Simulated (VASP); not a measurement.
# Co (P6_3/mmc) in VASP: a series of runs, part 2 of 2

VASP 6.6.1. The steps go on from the part before.

### Step 5. Single point, RPBE

This run uses another cell than the first one, of 10.60 Å³/atom.

INCAR

```
ALGO = Normal ; EDIFF = 1E-6
ENCUT = 520 ; GGA = RP
ISIF = 2 ; ISMEAR = -1
LASPH = True ; LCHARG = False
LREAL = False ; LWAVE = False
NBANDS = 26 ; NELM = 80
PREC = Accurate ; SIGMA = 0.1
```

KPOINTS

```
k-points
0
Gamma
  14 14 4
```

POSCAR

```
Co
1.0
    2.4685944098      0.0000000000      0.0000000000
   -1.2342972049      2.1378654706      0.0000000000
    0.0000000000      0.0000000000      8.0351569248
Co
4
Direct
    0.0000000000      1.0000000000      0.0000000000
    0.0000000000      1.0000000000      0.5000000000
    0.3333333333      0.6666666667      0.2500000000
    0.6666666667      0.3333333333      0.7500000000
```

Potentials or basis: VASP PAW PBE potentials, release 64 (Co).

Started as:

```sh
$ cat potpaw_PBE.64/Co/POTCAR > POTCAR
$ mpirun -np 1 vasp_std > vasp.out
```

OUTCAR:

```text
EDIFF = 1E-6
   ENCUT = 520
   GGA = RP
   ISIF = 2
   ISMEAR = -1
   LASPH = True
   LREAL = False
   NELM = 80
   PREC = Accurate

 ion  position               nearest neighbor table
   1  0.000  0.000  0.000-   3 2.46   4 2.46   4 2.46   3 2.46   4 2.46   3 2.46
   2  0.000  0.000  0.500-   3 2.46   4 2.46   4 2.46   3 2.46   4 2.46   3 2.46
   3  0.333  0.667  0.250-   1 2.46   2 2.46   1 2.46   2 2.46   1 2.46   2 2.46
   4  0.667  0.333  0.750-   1 2.46   2 2.46   1 2.46   2 2.46   1 2.46   2 2.46

  LATTYP: Found a hexagonal cell.
 ALAT       =     2.4685944098
 C/A-ratio  =     3.2549522485

  Lattice vectors:

 A1 = (   2.4685944098,   0.0000000000,   0.0000000000)
 A2 = (  -1.2342972049,   2.1378654706,   0.0000000000)
 A3 = (   0.0000000000,   0.0000000000,   8.0351569248)

Analysis of symmetry for initial positions (statically):
=====================================================================
 Subroutine PRICEL returns:
 Original cell was already a primitive cell.

 Routine SETGRP: Setting up the symmetry group for a
 hexagonal supercell.

 Subroutine GETGRP returns: Found 24 space group operations
 (whereof 12 operations were pure point group operations)
 out of a pool of 24 trial point group operations.

The static configuration has the point symmetry D_3d.
 The point group associated with its full space group is D_6h.

Analysis of symmetry for dynamics (positions and initial velocities):
=====================================================================
 Subroutine PRICEL returns:
 Original cell was already a primitive cell.

 Routine SETGRP: Setting up the symmetry group for a
 hexagonal supercell.

 Subroutine GETGRP returns: Found 24 space group operations
 (whereof 12 operations were pure point group operations)
 out of a pool of 24 trial point group operations.

The dynamic configuration has the point symmetry D_3d.
 The point group associated with its full space group is D_6h.

 Subroutine INISYM returns: Found 24 space group operations
 (whereof 12 operations are pure point group operations),
 and found     1 'primitive' translations

----------------------------------------------------------------------------------------

                                     Primitive cell

  volume of cell :      42.4057

  direct lattice vectors                    reciprocal lattice vectors
     2.468594410  0.000000000  0.000000000     0.405088821  0.233878140  0.000000000
    -1.234297205  2.137865471  0.000000000     0.000000000  0.467756280  0.000000000
     0.000000000  0.000000000  8.035156925     0.000000000  0.000000000  0.124453077

  length of vectors
     2.468594410  2.468594410  8.035156925     0.467756280  0.467756280  0.124453077

  position of ions in fractional coordinates (direct lattice)
     0.000000000  0.000000000  0.000000000
     0.000000000  0.000000000  0.500000000
     0.333333333  0.666666667  0.250000000
     0.666666667  0.333333333  0.750000000

  ion indices of the primitive-cell ions
   primitive index   ion index
                 1           1
                 2           2
                 3           3
                 4           4

----------------------------------------------------------------------------------------

 KPOINTS: k-points

Automatic generation of k-mesh.
 Grid dimensions read from file:
 generate k-points for:   14   14    4

 Generating k-lattice:

  Cartesian coordinates                     Fractional coordinates (reciprocal lattice)
     0.028934916  0.016705581  0.000000000     0.071428571  0.000000000  0.000000000
     0.000000000  0.033411163  0.000000000     0.000000000  0.071428571  0.000000000
     0.000000000  0.000000000  0.031113269     0.000000000  0.000000000  0.250000000

  Length of vectors
     0.033411163  0.033411163  0.031113269

  Shift w.r.t. Gamma in fractional coordinates (k-lattice)
     0.000000000  0.000000000  0.000000000

 Subroutine IBZKPT returns following result:
 ===========================================

 Found     72 irreducible k-points:

 Following reciprocal coordinates:
            Coordinates               Weight
  0.000000  0.000000  0.000000      1.000000
  0.071429 -0.000000  0.000000      6.000000
  0.142857  0.000000  0.000000      6.000000
  0.214286 -0.000000  0.000000      6.000000
  0.285714 -0.000000  0.000000      6.000000
  0.357143  0.000000  0.000000      6.000000
[... 16 lines left out ...]
  0.285714  0.285714  0.000000      6.000000
  0.357143  0.285714  0.000000      6.000000
 [... further k-points ...]
   k-points           NKPTS =     72   k-points in BZ     NKDIM =     72   number of bands    NBANDS=     26
   number of dos      NEDOS =    301   number of ions     NIONS =      4
   total plane-waves  NPLWV =  19440
   dimension x,y,z NGX =    18 NGY =   18 NGZ =   60
   dimension x,y,z NGXF=    36 NGYF=   36 NGZF=  120
   ions per type =               4
   NGX,Y,Z   is equivalent  to a cutoff of  12.12, 12.12, 12.41 a.u.
   NGXF,Y,Z  is equivalent  to a cutoff of  24.24, 24.24, 24.83 a.u.
 SYSTEM =  unknown system
   PREC   = accura    normal or accurate (medium, high low for compatibility)
   ISTART =      0    job   : 0-new  1-cont  2-samecut
   ICHARG =      2    charge: 1-file 2-atom 10-const
   ISPIN  =      1    spin polarized calculation?
   LNONCOLLINEAR =      F non collinear calculations
   LSORBIT =      F    spin-orbit coupling
   LASPH  =      T    aspherical Exc in radial PAW
   ENCUT  =  520.0 eV  38.22 Ry    6.18 a.u.   4.59  4.59 14.94*2*pi/ulx,y,z
   NELM   =     80;   NELMIN=  2; NELMDL= -5     # of ELM steps
   EDIFF  = 0.1E-05   stopping-criterion for ELM
   LREAL  =      F    real-space projection
   EDIFFG = 0.1E-04   stopping-criterion for IOM
   NSW    =      0    number of steps for IOM
   IBRION =     -1    ionic relax: 0-MD 1-quasi-New 2-CG
   NFREE  =      0    steps in history (QN), initial steepest desc. (CG)
   ISIF   =      2    stress and relaxation
   ISYM   =      2    0-nonsym 1-usesym 2-fastsym
   POTIM  = 0.5000    time-step for ionic-motion
   TEBEG  =    0.0;   TEEND  =   0.0 temperature during run
   PSTRESS=    0.0 pullay stress
   NELECT =      36.0000    total number of electrons
   NUPDOWN=      -1.0000    fix difference up-down
   EMIN   =  10.00;   EMAX   =-10.00  energy-range for DOS
   EFERMI =   0.00;   METHOD = LEGACY
   ISMEAR =    -1;   SIGMA  =   0.10  broadening in eV -4-tet -1-fermi 0-gaus
   EFERMI_NEDOS =   21; number of points for ismear=-14 and -15
   IALGO  =     38    algorithm
   IMIX   =      4    mixing-type and parameters
     AMIX     =   0.40;   BMIX     =  1.00
     AMIX_MAG =   1.60;   BMIX_MAG =  1.00
  volume/ion in A,a.u.               =      10.60        71.54
  Fermi-wavevector in a.u.,A,eV,Ry     =   1.550128  2.929317 32.693388  2.402896
  Thomas-Fermi vector in A             =   2.654836
   LORBIT       =      0    0 simple, 1 ext, 2 COOP (PROOUT), +10 PAW based schemes
   GGA     = RP    functional components
   LHFCALC =     F    Hartree Fock is set to
   AEXX    =    0.0000 exact exchange contribution
   IVDW    =     0    specifies the selected vdW correction
   LEPSILON=     F    determine dielectric tensor
   LRPA    =     F    only Hartree local field effects (RPA)
 non-spin polarized calculation
  energy-cutoff  :      520.00
  volume of cell :       42.41
 maximum number of plane-waves:      1168
   NGX =  9   NGY =  9   NGZ = 29

 number of electron      35.9999973 magnetization

 Free energy of the ion-electron system (eV)
  ---------------------------------------------------
  ext. energy  EPLUGINS =         0.00000000
  ---------------------------------------------------
  free energy    TOTEN  =       -25.23951678 eV

  energy without entropy =      -24.89985287  energy(sigma->0) =      -25.06968482

 E-fermi :  10.5884     XC(G=0): -13.4495

 val. band max:       10.5821746786   @ k =   0.2143   0.1429   0.2500
 cond. band min:      10.5897459709   @ k =   0.2857  -0.0000   0.2500
 fundamental gap:      0.0075712923
 Fermi energy:        10.5884139860

 k-point     1 :       0.0000    0.0000    0.0000
  band No.  band energies     occupation
      1       1.6696      2.00000
      2       3.9629      2.00000
      3       3.9645      2.00000
      4       5.9053      2.00000
      5       8.3220      2.00000
      6       8.3314      2.00000
[... 685 lines left out ...]
     25      17.5791      0.00000
     26      18.3392      0.00000

 [... further k-points ...]

------------------------ aborting loop because EDIFF is reached ----------------------------------------

  FORCE on cell =-STRESS in cart. coord.  units (eV):
  Direction    XX          YY          ZZ          XY          YZ          ZX
  --------------------------------------------------------------------------------------
  -------------------------------------------------------------------------------------
  Total       -0.1520206     -0.1520206     -0.1524953      0.0000000      0.0000000      0.0000000
  in kB       -5.7436584     -5.7436584     -5.7615938      0.0000000      0.0000000      0.0000000
  external PRESSURE =      -5.7496369 kB  Pullay stress =       0.0000000 kB

 VOLUME and BASIS-vectors are now :
 -----------------------------------------------------------------------------
  energy-cutoff  :      520.00
  volume of cell :       42.41
      direct lattice vectors                 reciprocal lattice vectors
     2.468594410  0.000000000  0.000000000     0.405088821  0.233878140  0.000000000
    -1.234297205  2.137865471  0.000000000     0.000000000  0.467756280  0.000000000
     0.000000000  0.000000000  8.035156925     0.000000000  0.000000000  0.124453077

 POSITION                                       TOTAL-FORCE (eV/Angst)
 -----------------------------------------------------------------------------------
      0.00000      0.00000      0.00000         0.000000      0.000000     -0.000000
      0.00000      0.00000      4.01758         0.000000      0.000000     -0.000000
     -0.00000      1.42524      2.00879         0.000000      0.000000     -0.000000
      1.23430      0.71262      6.02637        -0.000000     -0.000000      0.000000
 -----------------------------------------------------------------------------------
    total drift:                                0.000000     -0.000000      0.000000

  FREE ENERGIE OF THE ION-ELECTRON SYSTEM (eV)
  ---------------------------------------------------
  free  energy   TOTEN  =       -25.2395167751 eV

  energy  without entropy=      -24.8998528706  energy(sigma->0) =      -25.06968482
```

stdout:

```text
POSCAR found type information on POSCAR Co
 POSCAR found :  1 types and       4 ions
 scaLAPACK will be used
 -----------------------------------------------------------------------------
|                                                                             |
|                                                                             |
|     You enforced a specific xc type in the INCAR file but a different [...] |
|     I HOPE YOU KNOW WHAT YOU ARE DOING!                                     |
|                                                                             |
 -----------------------------------------------------------------------------

 LDA part: xc-table for (Slater+PW92), standard interpolation
 POSCAR, INCAR and KPOINTS ok, starting setup
 FFT: planning ... GRIDC
 FFT: planning ... GRID_SOFT
 FFT: planning ... GRID
 WAVECAR not read
 entering main loop
```

Wall time 96 s (1 thread of Intel Xeon 8259CL, shared host); peak memory 0.19 GiB.

Results:

| Property | Result |
| --- | --- |
| Free energy | -25.2395 eV |
| Pressure | -0.6 GPa |
| Band gap on the k mesh | zero (bands 18 and 19 overlap by 1.13 eV) |

Levels at points of the mesh, in eV from the Fermi level:
| k point | band 16 | band 17 | band 18 | band 19 | band 20 | band 21 |
| --- | --- | --- | --- | --- | --- | --- |
| (0.00, 0.00, 0.00) | -0.81 | -0.81 | -0.45 | -0.45 | -0.18 | -0.18 |
| (0.50, 0.00, 0.00) | 0.34 | 0.37 | 0.46 | 0.47 | 0.49 | 0.53 |
| (0.00, 0.00, 0.50) | -1.52 | -0.63 | -0.63 | -0.63 | -0.63 | 0.07 |
| (0.50, 0.00, 0.50) | -0.04 | 0.33 | 0.33 | 0.45 | 0.45 | 1.86 |

Caveat: the PAW data sets were made with another functional, which shifts forces and pressure a little; the run has no spin polarisation.

### Step 6. Relaxation of cell and atoms, RPBE

This run uses another cell than the first one, of 11.07 Å³/atom.

INCAR

```
SYSTEM = Co
PREC = Accurate ; ENCUT = 600
EDIFF = 1E-7 ; ISMEAR = -1
SIGMA = 0.1 ; LREAL = .False.
LASPH = .True. ; NELM = 60
ALGO = Normal ; ISIF = 3
LWAVE = .False. ; LCHARG = .False.
GGA = RP ; IBRION = 2
NSW = 80 ; EDIFFG = -0.01
```

KPOINTS

```
regular mesh
0
Gamma
  14 14 4
  0 0 0
```

POSCAR

```
Co
1.0
    2.5018845205      0.0000000000      0.0000000000
   -1.2509422603      2.1666955521      0.0000000000
    0.0000000000      0.0000000000      8.1711548441
Co
4
Direct
    0.0000000000      0.0000000000      0.0000000000
    0.0000000000      0.0000000000      0.5000000000
    0.3333333333      0.6666666667      0.2500000000
    0.6666666667      0.3333333333      0.7500000000
```

Potentials or basis: VASP PAW PBE potentials, release 64 (Co).

Started as:

```sh
$ cat potpaw_PBE.64/Co/POTCAR > POTCAR
$ mpirun -np 1 vasp_std > vasp.out
```

It took 8.8 min on 1 thread of Intel Xeon 8259CL, shared host; peak memory 0.22 GiB.

The run converged. Its results:

```yaml
Free_energy: -25.2379 eV
Relaxed_volume: 10.58 Å³/atom
Relaxed_cell: a = 2.466 Å, b = 2.466 Å, c = 8.030 Å, α = 90.00°, β = 90.00°, γ = 120.00°
Space_group_after_relaxing_to_0.1_Å: P6_3/mmc (No. 194)
Energy_gained_by_relaxing: 15.5 meV/atom
Ionic_steps: 6
Pressure_after_relaxing: -0.1 GPa
```

Stress tensor (GPa, compression positive):
```
-0.02  0.00  0.00
 0.00 -0.02  0.00
 0.00  0.00 -0.15
```

Step by step:
```csv
step,energy change (eV),largest force (eV/Å),pressure (GPa),volume (Å³)
1,0.0000,0.0000,-9.38,44.29
2,0.0133,0.0000,12.53,40.27
3,-0.0619,0.0000,-0.08,42.30
4,-0.0619,0.0000,0.15,42.26
5,-0.0620,0.0000,-0.14,42.32
6,-0.0620,0.0000,-0.06,42.31
```

Final structure:
```cif
data_structure
_symmetry_space_group_name_H-M 'P 1'
_symmetry_Int_Tables_number 1
_cell_length_a 2.4665
_cell_length_b 2.4665
_cell_length_c 8.0304
_cell_angle_alpha 90.000
_cell_angle_beta 90.000
_cell_angle_gamma 120.000
_cell_volume 42.31
loop_
_atom_site_label
_atom_site_type_symbol
_atom_site_fract_x
_atom_site_fract_y
_atom_site_fract_z
_atom_site_occupancy
Co1 Co 0.00000 0.00000 0.00000 1
Co2 Co 0.00000 0.00000 0.50000 1
Co3 Co 0.33333 0.66667 0.25000 1
Co4 Co 0.66667 0.33333 0.75000 1
```

Levels at points of the mesh, in eV from the Fermi level:
```tsv
k point	band 15	band 16	band 17	band 18	band 19	band 20	band 21	band 22
(0.00, 0.00, 0.00)	-1.55	-0.82	-0.82	-0.45	-0.45	-0.18	-0.18	-0.08
(0.50, 0.00, 0.00)	0.31	0.34	0.37	0.46	0.47	0.49	0.53	1.64
(0.00, 0.00, 0.50)	-1.53	-1.53	-0.63	-0.63	-0.63	-0.63	0.07	0.07
(0.50, 0.00, 0.50)	-0.04	-0.04	0.33	0.33	0.45	0.45	1.87	1.87
```

Caveat: the highest band isn't always empty, so the run may have too few bands; the PAW data sets were made with another functional, which shifts forces and pressure a little; the run has no spin polarisation. Spin polarisation is off, so any magnetic state and its effect on volume and gap are missing.

### Step 7. Overview

| task | spin | cell | k mesh | cutoff (eV) | smearing | gap on the mesh (eV) | pressure (GPa) | moment (μB) |
| --- | --- | --- | --- | --- | --- | --- | --- | --- |
| single point | collinear, ferromagnetic start | a = 2.519, b = 2.519, c = 8.172 Å, angles 90.0, 90.0, 120.0°, 4 atoms | 14 × 14 × 4 | 520 | fermi-dirac 0.05 eV | none | -0.5 | 6.71 |
| single point | collinear, ferromagnetic start | a = 2.413, b = 2.413, c = 7.831 Å, angles 90.0, 90.0, 120.0°, 4 atoms | 16 × 16 × 5 | 520 | fermi-dirac 0.05 eV | none | 31.5 | 6.26 |
| single point | collinear, ferromagnetic start | a = 2.449, b = 2.449, c = 7.948 Å, angles 90.0, 90.0, 120.0°, 4 atoms | 16 × 16 × 5 | 520 | fermi-dirac 0.05 eV | none | 17.9 | 6.35 |
| single point | off | a = 2.469, b = 2.469, c = 8.035 Å, angles 90.0, 90.0, 120.0°, 4 atoms | 14 × 14 × 4 | 520 | fermi-dirac 0.1 eV | none | -0.6 | - |
| relaxation of cell and atoms | off | relaxed from a = 2.502, b = 2.502, c = 8.171 Å, angles 90.0, 90.0, 120.0°, 4 atoms | 14 × 14 × 4 | 600 | fermi-dirac 0.1 eV | - | -0.1 | - |

Alike in all rows: level RPBE; potentials or basis VASP PAW PBE potentials, release 64 (Co).

Caveats: the PAW data sets were made with another functional, which shifts forces and pressure a little; the cell stands under pressure (at least some runs); the highest band isn't always empty, so the run may have too few bands (at least some runs).

Total energies depend on the potentials used, so only differences within one code and one set of settings carry meaning.

The «fundamental gap» in VASP's log is the distance between the sampled levels on either side of the Fermi energy, which even a metal has on a finite mesh.

A closer look at the VASP input:

The output of one of the VASP runs behind these results (Co, RPBE, 14×14×4 mesh) holds a warning:

```
Your highest band is occupied at some k-points! Unless you are
performing a calculation for an insulator or semiconductor, without
unoccupied bands, you have included TOO FEW BANDS!! Please increase
the parameter NBANDS in file INCAR to ensure that the highest band
is unoccupied at all k-points. It is always recommended to include
a few unoccupied bands to accelerate the convergence of
molecular-dynamics runs (even for insulators or semiconductors),
since the presence of unoccupied bands improves wavefunction
prediction and helps to suppress 'band-crossings'.
```

With 22 bands the highest one wasn't always empty. A run without an empty band can't tell whether further states should be occupied, and if they should, its results are off.

The run was repeated with this line in the INCAR, all else as before:

```
NBANDS = 31
```

The warning no longer appears.

|  | first run | second run |
| --- | --- | --- |
| energy per atom, σ → 0 (eV) | -6.2676 | -6.2675 |
| relaxed volume per atom (Å³) | 10.58 | 10.57 |
| relaxed length of the first cell vector (Å) | 2.466 | 2.466 |
| relaxed length of the third cell vector (Å) | 8.030 | 8.026 |

Here the values hardly move, which could only be known by checking.

Both runs used VASP 6.6.1, the later one in a build with local bug fixes. The second took 231 s on one core of an Intel Xeon 6975P-C, on a shared host.
